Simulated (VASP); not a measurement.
# HfO2 (Fm-3m) in VASP: notebook, part 2 of 2

VASP 6.6.1.

### 3 G0W0 quasiparticle levels, PBE

POSCAR reads:

```
HfO2
1.0
    0.0000000000      2.5291823190      2.5291823190
    2.5291823190      0.0000000000      2.5291823190
    2.5291823190      2.5291823190      0.0000000000
Hf O
1 2
Direct
    0.0000000000      0.0000000000      0.0000000000
    0.2500000000      0.2500000000      0.2500000000
    0.7500000000      0.7500000000      0.7500000000
```

INCAR.step1 reads:

```
SYSTEM = HfO2
PREC     = Accurate       ! precision mode
ENCUT    = 500            ! plane-wave cutoff, eV
EDIFF    = 1E-8           ! SCF threshold, eV
ISMEAR   = 0              ! smearing method
SIGMA    = 0.01           ! smearing width, eV
LREAL    = .False.        ! projectors in reciprocal space
LASPH    = .True.         ! aspherical terms in the spheres
NELM     = 100            ! most SCF steps
ALGO     = Normal         ! electronic algorithm
LWAVE    = .True.         ! write WAVECAR
LCHARG   = .False.        ! write CHGCAR
GGA      = PE             ! functional
```

INCAR.step2 reads:

```
SYSTEM = HfO2
PREC     = Accurate       ! precision mode
ENCUT    = 500            ! plane-wave cutoff, eV
EDIFF    = 1E-8           ! SCF threshold, eV
ISMEAR   = 0              ! smearing method
SIGMA    = 0.01           ! smearing width, eV
LREAL    = .False.        ! projectors in reciprocal space
LASPH    = .True.         ! aspherical terms in the spheres
NELM     = 1              ! most SCF steps
ALGO     = Exact          ! electronic algorithm
LWAVE    = .True.         ! write WAVECAR
LCHARG   = .False.        ! write CHGCAR
GGA      = PE             ! functional
NBANDS   = 42             ! bands
LOPTICS  = .True.         ! frequency-dependent dielectric function
ISTART   = 1
```

INCAR.step3 reads:

```
SYSTEM = HfO2
PREC     = Accurate       ! precision mode
ENCUT    = 500            ! plane-wave cutoff, eV
EDIFF    = 1E-8           ! SCF threshold, eV
ISMEAR   = 0              ! smearing method
SIGMA    = 0.01           ! smearing width, eV
LREAL    = .False.        ! projectors in reciprocal space
LASPH    = .True.         ! aspherical terms in the spheres
ALGO     = EVGW0          ! electronic algorithm
LWAVE    = .False.        ! write WAVECAR
LCHARG   = .False.        ! write CHGCAR
GGA      = PE             ! functional
NELMGW   = 1            
NBANDS   = 42             ! bands
ENCUTGW  = 100.0          ! cutoff of the response function
NOMEGA   = 48             ! frequency points
PRECFOCK = Fast         
ISTART   = 1            
NBANDSGW = 20
```

KPOINTS reads:

```
regular mesh
0
Gamma
  4 4 4
  0 0 0
```

Potentials or basis: VASP PAW PBE potentials, release 64 (Hf_sv_GW, O_GW).

On the command line:

```console
$ cat potpaw_PBE.64/Hf_sv_GW/POTCAR potpaw_PBE.64/O_GW/POTCAR > POTCAR
$ cp INCAR.step1 INCAR
$ mpirun -np 1 vasp_std > vasp.out
$ cp INCAR.step2 INCAR
$ mpirun -np 1 vasp_std > vasp.out
$ cp INCAR.step3 INCAR
$ mpirun -np 1 vasp_std > vasp.out
```

OUTCAR:

```text
SYSTEM = HfO2
   PREC = Accurate
   ENCUT = 500
   EDIFF = 1E-8
   ISMEAR = 0
   LREAL = .False.
   LASPH = .True.
   GGA = PE
   NELMGW = 1
   ENCUTGW = 100.0
   PRECFOCK = Fast
   ISTART = 1

 ion  position               nearest neighbor table
   1  0.000  0.000  0.000-   3 2.19   3 2.19   3 2.19   2 2.19   2 2.19   2 2.19   3 2.19   2 2.19

   2  0.250  0.250  0.250-   1 2.19   1 2.19   1 2.19   1 2.19
   3  0.750  0.750  0.750-   1 2.19   1 2.19   1 2.19   1 2.19

  LATTYP: Found a face centered cubic cell.
 ALAT       =     5.0583646380

  Lattice vectors:

 A1 = (   0.0000000000,   2.5291823190,   2.5291823190)
 A2 = (   2.5291823190,   0.0000000000,   2.5291823190)
 A3 = (   2.5291823190,   2.5291823190,   0.0000000000)

Analysis of symmetry for initial positions (statically):
=====================================================================
 Subroutine PRICEL returns:
 Original cell was already a primitive cell.

 Routine SETGRP: Setting up the symmetry group for a
 face centered cubic supercell.

 Subroutine GETGRP returns: Found 48 space group operations
 (whereof 48 operations were pure point group operations)
 out of a pool of 48 trial point group operations.

The static configuration has the point symmetry O_h .

Analysis of symmetry for dynamics (positions and initial velocities):
=====================================================================
 Subroutine PRICEL returns:
 Original cell was already a primitive cell.

 Routine SETGRP: Setting up the symmetry group for a
 face centered cubic supercell.

 Subroutine GETGRP returns: Found 48 space group operations
 (whereof 48 operations were pure point group operations)
 out of a pool of 48 trial point group operations.

The dynamic configuration has the point symmetry O_h .

 Subroutine INISYM returns: Found 48 space group operations
 (whereof 48 operations are pure point group operations),
 and found     1 'primitive' translations

----------------------------------------------------------------------------------------

                                     Primitive cell

  volume of cell :      32.3572

  direct lattice vectors                    reciprocal lattice vectors
     0.000000000  2.529182319  2.529182319    -0.197692351  0.197692351  0.197692351
     2.529182319  0.000000000  2.529182319     0.197692351 -0.197692351  0.197692351
     2.529182319  2.529182319  0.000000000     0.197692351  0.197692351 -0.197692351

  length of vectors
     3.576803937  3.576803937  3.576803937     0.342413197  0.342413197  0.342413197

  position of ions in fractional coordinates (direct lattice)
     0.000000000  0.000000000  0.000000000
     0.250000000  0.250000000  0.250000000
     0.750000000  0.750000000  0.750000000

  ion indices of the primitive-cell ions
   primitive index   ion index
                 1           1
                 2           2
                 3           3

----------------------------------------------------------------------------------------

 KPOINTS: regular mesh

Automatic generation of k-mesh.
 Grid dimensions read from file:
 generate k-points for:    4    4    4

 Generating k-lattice:

  Cartesian coordinates                     Fractional coordinates (reciprocal lattice)
    -0.049423088  0.049423088  0.049423088     0.250000000  0.000000000  0.000000000
     0.049423088 -0.049423088  0.049423088     0.000000000  0.250000000  0.000000000
     0.049423088  0.049423088 -0.049423088     0.000000000  0.000000000  0.250000000

  Length of vectors
     0.085603299  0.085603299  0.085603299

  Shift w.r.t. Gamma in fractional coordinates (k-lattice)
     0.000000000  0.000000000  0.000000000

 Subroutine IBZKPT returns following result:
 ===========================================

 Found      8 irreducible k-points:

 Following reciprocal coordinates:
            Coordinates               Weight
  0.000000  0.000000  0.000000      1.000000
  0.250000  0.000000  0.000000      8.000000
  0.500000  0.000000  0.000000      4.000000
  0.250000  0.250000  0.000000      6.000000
  0.500000  0.250000  0.000000     24.000000
 -0.250000  0.250000  0.000000     12.000000
  0.500000  0.500000  0.000000      3.000000
 -0.250000  0.500000  0.250000      6.000000
   k-points           NKPTS =      8   k-points in BZ     NKDIM =     64   number of bands    NBANDS=     42
   number of dos      NEDOS =    301   number of ions     NIONS =      3
   total plane-waves  NPLWV =  21952
   dimension x,y,z NGX =    28 NGY =   28 NGZ =   28
   dimension x,y,z NGXF=    56 NGYF=   56 NGZF=   56
   ions per type =               1   2
   NGX,Y,Z   is equivalent  to a cutoff of  13.01, 13.01, 13.01 a.u.
   NGXF,Y,Z  is equivalent  to a cutoff of  26.03, 26.03, 26.03 a.u.
 SYSTEM =  HfO2
   PREC   = accura    normal or accurate (medium, high low for compatibility)
   ISTART =      1    job   : 0-new  1-cont  2-samecut
   ICHARG =      0    charge: 1-file 2-atom 10-const
   ISPIN  =      1    spin polarized calculation?
   LNONCOLLINEAR =      F non collinear calculations
   LSORBIT =      F    spin-orbit coupling
   LASPH  =      T    aspherical Exc in radial PAW
   ENCUT  =  500.0 eV  36.75 Ry    6.06 a.u.   6.52  6.52  6.52*2*pi/ulx,y,z
   NELM   =     60;   NELMIN=  2; NELMDL=  0     # of ELM steps
   EDIFF  = 0.1E-07   stopping-criterion for ELM
   LREAL  =      F    real-space projection
   EDIFFG = 0.1E-06   stopping-criterion for IOM
   NSW    =      0    number of steps for IOM
   IBRION =     -1    ionic relax: 0-MD 1-quasi-New 2-CG
   NFREE  =      0    steps in history (QN), initial steepest desc. (CG)
   ISIF   =      0    stress and relaxation
   ISYM   =      3    0-nonsym 1-usesym 2-fastsym
   POTIM  = 0.5000    time-step for ionic-motion
   TEBEG  =    0.0;   TEEND  =   0.0 temperature during run
   PSTRESS=    0.0 pullay stress
   NELECT =      24.0000    total number of electrons
   NUPDOWN=      -1.0000    fix difference up-down
   EMIN   =  10.00;   EMAX   =-10.00  energy-range for DOS
   EFERMI =   0.00;   METHOD = LEGACY
   ISMEAR =     0;   SIGMA  =   0.01  broadening in eV -4-tet -1-fermi 0-gaus
   EFERMI_NEDOS =   21; number of points for ismear=-14 and -15
   IALGO  =     38    algorithm
   IMIX   =      4    mixing-type and parameters
     AMIX     =   0.40;   BMIX     =  1.00
     AMIX_MAG =   1.60;   BMIX_MAG =  1.00
  volume/ion in A,a.u.               =      10.79        72.79
  Fermi-wavevector in a.u.,A,eV,Ry     =   1.481910  2.800403 29.879166  2.196057
  Thomas-Fermi vector in A             =   2.595761
   LORBIT       =      0    0 simple, 1 ext, 2 COOP (PROOUT), +10 PAW based schemes
   GGA     = PE    functional components
   LHFCALC =     T    Hartree Fock is set to
   PRECFOCK=fast      Normal, Fast or Accurate (Low or Medium for compatibility)
   ENCUT4O =  -1.0   cutoff for four orbital integrals eV
   NKREDX  =     1    reduce k-point grid by
   NKREDY  =     1    reduce k-point grid by
   NKREDZ  =     1    reduce k-point grid by
   AEXX    =    1.0000 exact exchange contribution
   HFSCREEN=    0.0000 screening length (either q_TF or 0.3 A-1)
   HFSCREENC=   0.0000 screening length for correlation (either q_TF or 0.3 A-1)
   ENCUTFOCK=  -1.0 apply spherical cutoff to Coloumb kernel
   IVDW    =     0    specifies the selected vdW correction
   LEPSILON=     F    determine dielectric tensor
   LRPA    =     F    only Hartree local field effects (RPA)
   LRPAFORCE           =     F    calculate RPA forces
   ENCUTGW             = 100.0    cutoff for response function in eV
   ENCUTGWSOFT         =  80.0    soft cutoff for Coulomb kernel in GW response function in eV
   ENCUTLF             =  -1.0    cutoff for local field effects
   NELMGW              =     1    number of iterations in solving QP/BSE equation
   NELMHF              =     1    number of iterations in the inner HF iteration
   NKREDLFX            =     1    NKREDLFY  =   1   NKREDLFZ  =   1
 non-spin polarized calculation
 Gauss-broadening in eV      SIGMA  =   0.01
  energy-cutoff  :      500.00
  volume of cell :       32.36
 maximum number of plane-waves:       869
 NGX is ok and might be reduce to    28
  NGX = 16; NGY = 16; NGZ = 16
   NGX = 13   NGY = 13   NGZ = 13
 maximum number of plane-waves:        80
 NGX is ok and might be reduce to    14

 QP shifts <psi_nk| G(iteration)W_0 |psi_nk>: iteration 1
 for sc-GW calculations column KS-energies equals QP-energies in previous step
 and V_xc(KS)=  KS-energies - (<T + V_ion + V_H > + <T+V_H+V_ion>^1  + <V_x>^1)

 k-point   1 :       0.0000    0.0000    0.0000
  band No.  KS-energies  QP-energies   sigma(KS)   V_xc(KS)     V^pw_x(r,r')   Z            occupation Imag(sigma)

      1     -54.0972     -55.3746     -22.7177     -20.6396     -35.0659       0.6147       2.0000       2.0353
      2     -22.5633     -24.5797     -21.9425     -19.3339     -28.0515       0.7730       2.0000       0.6679
      3     -22.5633     -24.5797     -21.9425     -19.3339     -28.0515       0.7730       2.0000       0.6679
      4     -22.5633     -24.5797     -21.9425     -19.3339     -28.0515       0.7730       2.0000       0.6679
      5     -11.7552     -13.4993     -21.0178     -18.5346     -30.3609       0.7024       2.0000       1.5871
      6      -8.6489     -10.4549     -23.1810     -20.7255     -32.0627       0.7355       2.0000       1.3218
[... 12 lines left out ...]
     19      21.2480      22.3642      -8.9070     -10.2398      -4.2969       0.8375       0.0000      -0.4669
     20      21.2480      22.3642      -8.9070     -10.2398      -4.2969       0.8375       0.0000      -0.4669
[... 148 lines left out ...]
      1     -54.0780     -55.3975     -22.7426     -20.6528     -35.0644       0.6314       2.0000       2.0537
      2     -22.8684     -24.8612     -21.7442     -19.1309     -28.1654       0.7626       2.0000       0.8503
      3     -22.8684     -24.8612     -21.7442     -19.1309     -28.1654       0.7626       2.0000       0.8503
      4     -22.6927     -24.7219     -21.8841     -19.2334     -28.0859       0.7655       2.0000       0.7416
      5      -9.7727     -11.5551     -22.4589     -19.9984     -31.2763       0.7244       2.0000       1.3550
      6      -9.7727     -11.5551     -22.4589     -19.9984     -31.2763       0.7244       2.0000       1.3550
[... 12 lines left out ...]
     19      21.2871      22.5130     -12.7420     -14.2431      -7.8595       0.8167       0.0000      -0.6008
     20      23.1026      24.7355     -11.3247     -13.3301      -6.2420       0.8142       0.0000      -0.6714
```

Wall time 1.7 min (1 thread of Intel Xeon 8259CL, shared host); peak memory 0.28 GiB.

Results:

```yaml
Band_gap_on_the_k_mesh_mean-field_level: 3.81 eV, direct
Quasiparticle_gap: 5.13 eV
Least_direct_quasiparticle_gap: 5.13 eV
```

Mean-field levels at points of the mesh, in eV from the valence-band top:
```
           k point  band 9  band 10  band 11  band 12  band 13  band 14  band 15  band 16
(0.00, 0.00, 0.00)   -5.42    -0.62    -0.62    -0.62     3.89     3.89     5.86    10.51
(0.50, 0.00, 0.00)   -3.09    -2.75    -1.85    -1.85     4.63     4.63     7.05     9.06
(0.50, 0.50, 0.00)   -3.50    -1.58    -1.58     0.00     3.81     5.54     6.69     8.22
```

Caveat: the k points lie up to 0.54 Å⁻¹ apart; screening cutoff and mesh are small and nothing is extrapolated, so the quasiparticle values aren't converged; spin-orbit coupling is left out, which moves the levels of the heavy elements. A k mesh can miss the band edges.

Checking the settings:

There is a fault in the input of one of the VASP runs behind these results (HfO2, GW on PBE, 4×4×4 mesh). The frequency grid, with NOMEGA = 48 and OMEGAMAX left to VASP, is too coarse. By default VASP stretches the grid to reach the deepest valence level, and Hf_sv_GW holds deep semicore states, so few points are left for the transitions near the gap.

So the calculation was run again with these lines in the INCAR, and nothing else changed:

```
NOMEGA = 96
OMEGAMAX = 30
```

A third run, with NOMEGA = 192, tests whether that is enough.

|  | first run | second run | third run |
| --- | --- | --- | --- |
| quasiparticle gap (eV) | 5.13 | 5.04 | 5.04 |

The coarse grid made the gap 0.09 eV too wide. Refining further doesn't move it, so about 5.04 eV is the value to keep from these settings. The k mesh, the bands and the response cutoff are unchanged, so this says nothing about their convergence.

All runs used VASP 6.6.1, the later ones in a build with local bug fixes that don't change this comparison. The second took 50 s on one core of an Intel Xeon 6975P-C, on a shared host.
